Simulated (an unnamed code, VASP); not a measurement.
# Cross-check of W2SeS3 between VASP and the unnamed code, part 2 of 2

Aim: how closely do two programs agree when they are given the same cell, functional and k mesh? The cell is generated by rule, not measured, and may not be a known phase. The cell is taken from a series of runs on this material, whose earlier steps may have relaxed, scaled, displaced or heated it; both programs get it as it stands.

VASP 6.6.1 and the unnamed code.

So far: The structure; VASP: G0W0 gap, PBEsol.

The structure was built from a prototype and need not be the compound's stable phase.

## (3) the unnamed code: G0W0 gap, PBEsol

Level of this step: the unnamed code beside VASP: G0W0 on Kohn-Sham DFT, plane waves, PBEsol (unnamed code).

The unnamed code runs on its PAW soft_1 files.

The same cell, functional and mesh now go to the unnamed code, which takes its cutoff from its data sets.

input.yaml

```yaml
crystal:
  lattice:
    - [3.1485037122, 0.0, 0.0]
    - [-1.5742518561, 2.7266841987, 0.0]
    - [0.0, 0.0, 11.8906126221]
  atoms:
    - { symbol: W, position: [0.3333333333, 0.6666666667, 0.2442657394] }
    - { symbol: S, position: [0.6666666667, 0.3333333333, 0.3753229058] }
    - { symbol: S, position: [0.6666666667, 0.3333333333, 0.1130437893] }
    - { symbol: W, position: [0.0, 0.0, 0.7567213129] }
    - { symbol: S, position: [0.3333333333, 0.6666666667, 0.8867353237] }
    - { symbol: Se, position: [0.3333333333, 0.6666666667, 0.6119396598] }
kpoints:
  mp_grid: { grid: [9, 9, 2] }
hamiltonian:
  xc: pbesol
  pseudopotentials: { kind: paw, paw: { folder: soft_1 }, xc_functional: pbe }
scf:
  occupations: { method: fixed }
gw:
  n_empty_bands: 107
  ecut_chi: 60
  qp_bands: [v2, c2]
  qp_kpoints: band_edges
  screening: { model: contour_deformation }
```

Command:

```console
$ dft run input.yaml --threads 2 --pin off --max-ram 92160MiB --backend cuda --events-out ev --progress --plain --runs-dir out --devices 1 --max-vram 13GiB
```

Numbers of over 12 decimals in the logs are rounded to 6 here.

Output:

```text
GPUs: using 1 of 1 available (devices: 1).
Engine: dft, x86_64-unknown-linux-gnu
Pseudopotentials: kind: paw
Pseudopotential: W, paw, valence charge 14, recommended cutoff 420 eV (normal), soft_1/W.paw
Pseudopotential: S, paw, valence charge 6, recommended cutoff 420 eV (normal), soft_1/S.paw
Pseudopotential: Se, paw, valence charge 16, recommended cutoff 420 eV (normal), soft_1/Se.paw
Functional definition: PBEsol
  exchange = pbesol_x
  correlation = pbesol_c
device memory: the entry about to start is reckoned to put 1.4 GiB on a device that reports 53.3 GiB free (of which the cap on the GPU budget leaves the run 13.0 GiB)
GPU FFT provider: cuFFT
GPU libraries: cuBLAS 13.8.2, cuFFT 12.4.0, cuSOLVER 12.3.4
Crystal: 6 atoms, lattice volume = 102.081 Å³
Basis set: ecut = 420 eV, 1971 PW (Γ)
Bands: 38, of which v1, the nominal top of the filled ones, is band 31 counted from 1 (30 counted from 0)
Symmetry: 6 space group operations
Space group: P3m1 (ITA 156), of the structure as read, at distance tolerance 4.7e-5 Å
k-points: 24 of 162 (time reversal used)
Non-local potential: W, projectors of the file, l = 0: 3, l = 1: 2, l = 2: 2, l = 3: 1
Non-local potential: S, projectors of the file, l = 0: 2, l = 1: 2, l = 2: 1
Non-local potential: Se, projectors of the file, l = 0: 2, l = 1: 2, l = 2: 3, l = 3: 1
PAW form: soft (Blöchl's): semilocal exchange-correlation on the pseudo side does not see the compensation charge
PAW frozen core: W, regenerated for the run's functional, and the local potential with it (the file was generated under x = pbe(κ = 0.804, μ = 0.219515), c = pbe(β = 0.066725))
PAW frozen core: S, regenerated for the run's functional, and the local potential with it (the file was generated under x = pbe(κ = 0.804, μ = 0.219515), c = pbe(β = 0.066725))
PAW frozen core: Se, regenerated for the run's functional, and the local potential with it (the file was generated under x = pbe(κ = 0.804, μ = 0.219515), c = pbe(β = 0.066725))
PAW one-centre angular grid: W, 590 points (default); XC on 64 Gauss nodes
PAW one-centre angular grid: S, 110 points (default); XC on 64 Gauss nodes
PAW one-centre angular grid: Se, 590 points (default); XC on 64 Gauss nodes
Initial density: superposition of atomic densities (chi_scale 0.1, normalization cell, long waves kept (reshape's long-wave potential 0.08 eV rms))
Initial wavefunctions: pseudopotential atomic-orbital guess
GPU buffer pool allocated for 46080 grid points (all kernels)
GPU transforms: local potential and band sums: pruned to the plane-wave sphere, on 24×24×80
Functional: x = pbesol(κ = 0.804, μ = 0.123457), c = pbesol(β = 0.046)
SCF iter   1: F=—  HF=-28600.012695 eV  |F-HF|=—  |Δ(HF+E_count)|=         —  Δρ=4.20e-2  dr2=5.07e0  ethr=3.10e-3  ⟨swp⟩=5.0  Hψ=3513  notcnv=0  defer=105
preconditioner: auto → Resta (q_TF=auto, 2.511 Å⁻¹)  ε∞=7.3  [insulator: Δε(μ)=0.585 eV  Ē_g=8.768 eV  n_scr=26 (ndim 8)  ℏωp=22.1 eV  f_vac=0.000  ε∞_Penn≈7.3]
SCF iter   2: F=—  HF=-28599.159982 eV  |F-HF|=—  |Δ(HF+E_count)|=   8.53e-1  Δρ=2.45e-2  dr2=9.48e-1  ethr=3.10e-3  ⟨swp⟩=2.5  Hψ=1372  notcnv=0  defer=106
SCF iter   3: F=—  HF=-28598.916697 eV  |F-HF|=—  |Δ(HF+E_count)|=   2.43e-1  Δρ=8.23e-3  dr2=2.38e-1  ethr=1.53e-3  ⟨swp⟩=2.6  Hψ=1281  notcnv=0  defer=113
SCF iter   4: F=—  HF=-28598.881428 eV  |F-HF|=—  |Δ(HF+E_count)|=   3.53e-2  Δρ=2.84e-3  dr2=1.03e-2  ethr=3.83e-4  ⟨swp⟩=2.8  Hψ=1654  notcnv=0  defer=93
SCF iter   5: F=—  HF=-28598.881473 eV  |F-HF|=—  |Δ(HF+E_count)|=   4.53e-5  Δρ=9.80e-4  dr2=1.74e-3  ethr=1.66e-5  ⟨swp⟩=2.8  Hψ=1654  notcnv=0  defer=119
SCF iter   6: F=—  HF=-28598.881481 eV  |F-HF|=—  |Δ(HF+E_count)|=   8.06e-6  Δρ=3.86e-4  dr2=2.71e-4  ethr=2.81e-6  ⟨swp⟩=2.0  Hψ=1629  notcnv=0  defer=118
SCF iter   7: F=—  HF=-28598.881571 eV  |F-HF|=—  |Δ(HF+E_count)|=   8.99e-5  Δρ=1.51e-4  dr2=3.52e-5  ethr=4.37e-7  ⟨swp⟩=2.0  Hψ=1210  notcnv=0  defer=87
SCF iter   8: F=—  HF=-28598.881581 eV  |F-HF|=—  |Δ(HF+E_count)|=   9.86e-6  Δρ=4.40e-5  dr2=2.85e-6  ethr=5.67e-8  ⟨swp⟩=2.1  Hψ=1606  notcnv=0  defer=69
SCF iter   9: F=—  HF=-28598.881582 eV  |F-HF|=—  |Δ(HF+E_count)|=   1.60e-6  Δρ=1.78e-5  dr2=3.34e-7  ethr=4.60e-9  ⟨swp⟩=2.0  Hψ=1580  notcnv=0  defer=69
SCF iter  10: F=-28598.881583 eV  HF=-28598.881583 eV  |F-HF|=6.32e-9  |Δ(HF+E_count)|=   3.49e-7  Δρ=5.65e-6  dr2=4.34e-8  ethr=1.61e-10  ⟨swp⟩=10.7  Hψ=3654  notcnv=0
SCF 1 converged in 10 iterations: F = -28598.881583 eV  dr2 = 4.34e-8
  greatest PAW one-centre occupation: 1.000 electrons in one spin orbital (limit 2), on the Se atom at site 5 (counted from 0), in its partial waves of l = 2
device memory: the entry about to start is reckoned to put 1.4 GiB (of the 1.6 GiB reckoned in all, the device holds 0.1 GiB already) on a device that reports 53.2 GiB free (of which the cap on the GPU budget leaves the run 12.9 GiB)
[...]
E_band       = -643.040243
  E_kinetic    = 1279.847850
  E_local      = -6199.765071  (includes V_loc(G=0)·N_el)
  E_nonlocal   = -293.559004
  E_hartree    = 2961.376003
  E_xc         = -884.489991
  E_vxc        = -805.787277  (∫ρ·V_xc dr)
  E_paw        = -20765.472717  (= ΣΔE_a)
  E_vpaw       = -546.532721  (= ΣTr[D̂ρ^β])
  E_aug_tail   = -0.000052  (compensation charges beyond the density's cutoff)
  E_ewald      = -4698.456616
  E_core_change = 1.638015  (= ΣΔE_core)
  E_smearing   = -0.000000  (= −TS)
  E_closure    = -0.000000  (closes the sum)
  Σ components = -28598.881583   (vs F -28598.881583, Δ=0.00e0)
--- Band table (eV; the first three rows and the last of 24) ---
  k-point 0: bands = [... 27 lower, 11.6776, 11.6884, 12.2115, 13.4187, 15.3058, 15.3058, 15.4649, 15.4649, ... 3 higher]
  k-point 1: bands = [... 27 lower, 11.6761, 11.6761, 12.8855, 13.2776, 15.3140, 15.3140, 15.4423, 15.4423, ... 3 higher]
  k-point 2: bands = [... 27 lower, 11.4060, 11.7508, 12.2716, 12.9358, 15.1475, 15.2561, 15.2590, 15.6742, ... 3 higher]
  k-point 23: bands = [... 27 lower, 9.9356, 10.1978, 12.3610, 12.8309, 14.2748, 14.8443, 15.3753, 15.3974, ... 3 higher]
--- G₀W₀: contour deformation, 7 samples at zero and on the imaginary axis and 2 off it, 162 q-points, 107 empty bands' worth ---
  eigenvalues of the whole cell's RPA ε∞ on this k-mesh (on a slab, of 1 + 4πα/V) = 8.5136, 15.3332, 15.3332; static W/v taken at q = 0 is 0.078609
  gw.qp_kpoints: band_edges: 17 of 24 stored k-points solved, in 1 pass; an edge of the gap read off the rows below is read off those points alone
    valence top: of the k-points left out ik 11 came nearest to being solved in a further pass, in band 31 (counted from 1, as in the quasiparticle table): it holds the edge there only if its correction is more favourable than any solved in that band by at least 1.063 eV; those differ by 0.270 eV
    conduction bottom: of the k-points left out ik 6 came nearest to being solved in a further pass, in band 32 (counted from 1, as in the quasiparticle table): it holds the edge there only if its correction is more favourable than any solved in that band by at least 0.529 eV; those differ by 0.209 eV
    ik  band        ε_KS         Σx   Σc(E_QP)       V_xc       Z   E_QP_lin       E_QP  E_QP is
     0    30     12.2115   -18.7002     2.0224   -16.8030  0.7722    12.3364    12.3367  root
     0    31     13.4187   -19.4637     0.8313   -19.0316  0.7704    13.8168    13.8178  root
     0    32     15.3058   -13.6754    -3.8466   -18.3327  0.7691    16.1275    16.1164  root
     0    33     15.3058   -13.6754    -3.8466   -18.3327  0.7691    16.1275    16.1164  root
     1    30     12.8855   -19.2711     1.1114   -18.5069  0.7718    13.2317    13.2327  root
     1    31     13.2776   -19.2366     1.1054   -18.4663  0.7707    13.6119    13.6127  root
     1    32     15.3140   -13.6784    -3.8570   -18.3469  0.7687    16.1366    16.1255  root
     1    33     15.3140   -13.6784    -3.8570   -18.3469  0.7687    16.1366    16.1255  root
     2    30     12.2716   -18.8725     2.0153   -16.9956  0.7737    12.4098    12.4101  root
     2    31     12.9358   -19.2235     1.0960   -18.4799  0.7690    13.2871    13.2881  root
     2    32     15.1475   -13.8136    -3.6476   -18.1947  0.7642    15.8905    15.8809  root
     2    33     15.2561   -13.7533    -3.9206   -18.4966  0.7721    16.0899    16.0787  root
     3    30     12.5994   -19.2352     1.2583   -18.3004  0.7706    12.9220    12.9229  root
     3    31     12.9119   -19.2087     1.2787   -18.2462  0.7689    13.2272    13.2280  root
     3    32     15.1940   -13.7461    -3.8748   -18.4307  0.7718    16.0145    16.0038  root
     3    33     15.2684   -13.9212    -3.6892   -18.3496  0.7616    16.0178    16.0077  root
     4    30     11.6869   -18.9455     1.9904   -17.1212  0.7668    11.8527    11.8531  root
     4    31     12.0300   -18.9886     1.7162   -17.5205  0.7617    12.2773    12.2781  root
     4    32     14.4321   -13.4666    -3.4768   -17.6467  0.7761    15.1417    15.1353  root
     4    33     14.9450   -14.3340    -3.6204   -18.7105  0.7640    15.7106    15.7010  root
     7    30     11.5721   -18.8821     1.8689   -17.2458  0.7574    11.8039    11.8047  root
     7    31     11.6769   -19.3128     2.1351   -17.3492  0.7690    11.8480    11.8484  root
     7    32     14.9965   -15.3232    -3.9425   -20.0969  0.7601    15.8408    15.8276  root
     7    33     14.9985   -14.0784    -3.8590   -18.7020  0.7681    15.7733    15.7632  root
[...]
22    30     12.3327   -18.7252     0.8761   -18.2048  0.7706    12.6874    12.6884  root
    22    31     12.7732   -18.6268     0.8806   -18.0987  0.7713    13.1247    13.1257  root
    22    32     14.2739   -15.7946    -3.3650   -19.9901  0.7715    15.1132    15.1044  root
    22    33     14.8402   -15.7281    -3.4910   -20.0431  0.7693    15.6740    15.6643  root
    23    30     12.3610   -18.8249     0.8866   -18.2973  0.7706    12.7190    12.7200  root
    23    31     12.8309   -18.7993     0.8889   -18.2699  0.7714    13.1895    13.1904  root
    23    32     14.2748   -15.8129    -3.3643   -20.0079  0.7714    15.1143    15.1055  root
    23    33     14.8443   -15.8363    -3.4899   -20.1518  0.7685    15.6796    15.6699  root
```

Elapsed: 32 s, on 1 × NVIDIA H100 80GB HBM3 (shared by up to 6 runs) with 2 threads of AMD EPYC 7R13 (Zen 3), shared host; peak memory 1.3 GiB.

## (4) Side by side

Known differences besides the potentials themselves: fixed occupations in the unnamed code, narrow Gaussian smearing in VASP; the data sets hold 62 valence electrons in the unnamed code (on its PAW soft_1 files) and 52 in VASP; the cutoff is 420 eV in the unnamed code and 340 eV in VASP; the unnamed code makes its cores anew for this functional, VASP keeps those of its PBE data sets; the unnamed code integrates over frequency by contour deformation, VASP on a grid of NOMEGA points; the unnamed code's G0W0 levels solve the quasiparticle equation, VASP's are linearised. Total energies have different zeros and are not compared.

Compared:

```
                   quantity  unnamed  VASP  difference
  G0W0 gap on the mesh (eV)    1.02  1.10       -0.08
Kohn-Sham gap under it (eV)    0.73  0.73        0.00
```

VASP's log warns that its frequency grid doesn't suit quasiparticle energies on this mesh.

## (5) Outcome

- difference in G0W0 gap on the mesh (G0W0 gap, PBEsol): -0.076 eV

**Reading.** The difference in G0W0 gap on the mesh is -0.076 eV (G0W0 gap, PBEsol). The data sets hold unlike numbers of valence electrons (62 in the unnamed code and 52 in VASP), so part of the differences may come from the potentials. How closely two codes agree says nothing of how well the functional describes the real material.

## Going back to the frequency grid

The run discussed here is from an earlier part, so its input isn't shown above.

One thing was left open. The log of VASP's G0W0 run says:

```text
 -----------------------------------------------------------------------------
|                                                                             |
|           W    W    AA    RRRRR   N    N  II  N    N   GGGG   !!!           |
|           W    W   A  A   R    R  NN   N  II  NN   N  G    G  !!!           |
|           W    W  A    A  R    R  N N  N  II  N N  N  G       !!!           |
|           W WW W  AAAAAA  RRRRR   N  N N  II  N  N N  G  GGG   !            |
|           WW  WW  A    A  R   R   N   NN  II  N   NN  G    G                |
|           W    W  A    A  R    R  N    N  II  N    N   GGGG   !!!           |
|                                                                             |
|     Automatic setting of frequency mesh for GW failed. Frequency mesh       |
|     properly not suitable for determining QP energies. Consider             |
|     increasing number of kpoints.                                           |
|                                                                             |
 -----------------------------------------------------------------------------
```

The input set NOMEGA = 64 and nothing else about the grid, which reaches 231 eV with a spacing of 0.73 eV near 10 eV. Its first step, 0.82 eV, is too large beside a starting gap of 0.73 eV. The warning suggests more k points, but the grid itself can be refined on the same mesh. Unless CSHIFT is set, fewer frequencies also mean a wider broadening of the response, and a wide broadening shifts the quasiparticle levels.

The cure is more frequencies, with the end of the grid's dense part (OMEGAMAX) set by hand. CSHIFT is fixed as well, or the broadening would change with every grid. After a fresh ground state and empty bands, the GW step runs with these changes:

```diff
-NOMEGA = 64
+NOMEGA = 384
+MAXMEM = 1400
+OMEGAMAX = 30
+CSHIFT = 0.2
```

MAXMEM only caps each rank's memory. Started by `mpirun -np 16 vasp_std`, it gives these band edges in OUTCAR:

```text
 k-point   1 :       0.0000    0.0000    0.0000
  band No.  KS-energies  QP-energies   sigma(KS)   V_xc(KS)     V^pw_x(r,r')   Z            occupation Imag(sigma)
    ...
     26       8.6510       9.0377     -14.8317     -15.3343     -15.7760       0.7694       2.0000       0.0167
    ...
 k-point   7 :       0.2222    0.1111    0.0000
  band No.  KS-energies  QP-energies   sigma(KS)   V_xc(KS)     V^pw_x(r,r')   Z            occupation Imag(sigma)
    ...
     27       9.3799      10.0533     -13.4080     -14.2763     -10.2139       0.7755       0.0000      -0.0317
```

One finer run alone wouldn't show convergence, so it is part of a series:

| run | NOMEGA | OMEGAMAX (eV) | CSHIFT (eV) | spacing near 10 eV (eV) | grid warning | gap (eV) |
| --- | --- | --- | --- | --- | --- | --- |
| first run | 64 | default | default | 0.73 | yes | 1.099 |
| the same again | 64 | default | default | 0.73 | yes | 1.099 |
| test | 192 | 30 | 0.4 | 0.30 | no | 1.024 |
| test | 192 | 30 | 0.2 | 0.30 | no | 1.014 |
| rerun | 384 | 30 | 0.2 | 0.15 | no | 1.016 |

Doubling the grid from 192 to 384 points moves the gap by 2 meV, and the warning is gone. Halving the broadening from 0.4 to 0.2 eV moves it by 10 meV. The rerun is thus converged in the frequency integration to about 0.02 eV. The first run was on 16 MPI ranks of Intel Xeon Platinum 8488C (Sapphire Rapids), shared host. The new runs used another build of VASP 6.6.1, on 16 MPI ranks of AMD EPYC (Zen 3) in a virtual machine, shared host.

The quasiparticle gap on this mesh is 1.02 eV, not 1.10 eV: the first grid put it 0.08 eV (8 %) too high. The GW correction to the starting gap is +0.29 eV in place of +0.37 eV. Anything else that rests on VASP's first quasiparticle levels still carries the first grid's error. The reruns keep the bands, response cutoff and k mesh of the first, so they say nothing about convergence in those.

Beside the unnamed code, whose run is unchanged:

| quantity (eV) | unnamed code | VASP, first | VASP, rerun | difference, first | difference, rerun |
| --- | --- | --- | --- | --- | --- |
| G0W0 gap | 1.02 | 1.10 | 1.02 | -0.08 | +0.01 |

The two programs' G0W0 gaps were 0.08 eV apart, and now are 0.01 eV apart. Most of the first difference came from VASP's frequency grid.

[Lines on the potential files, build, host, timing and source positions are cut from VASP's logs without a mark.]

[Logs are printed without paths, hosts, clocks, repeated set-up lines and the standing remarks that a program may print on its own settings, such as how far it seeks lower states.]

[Hosts, paths, dates, database ids (printed as entryN), source tags and the programs' standing remarks are cut or masked in the printed files.]
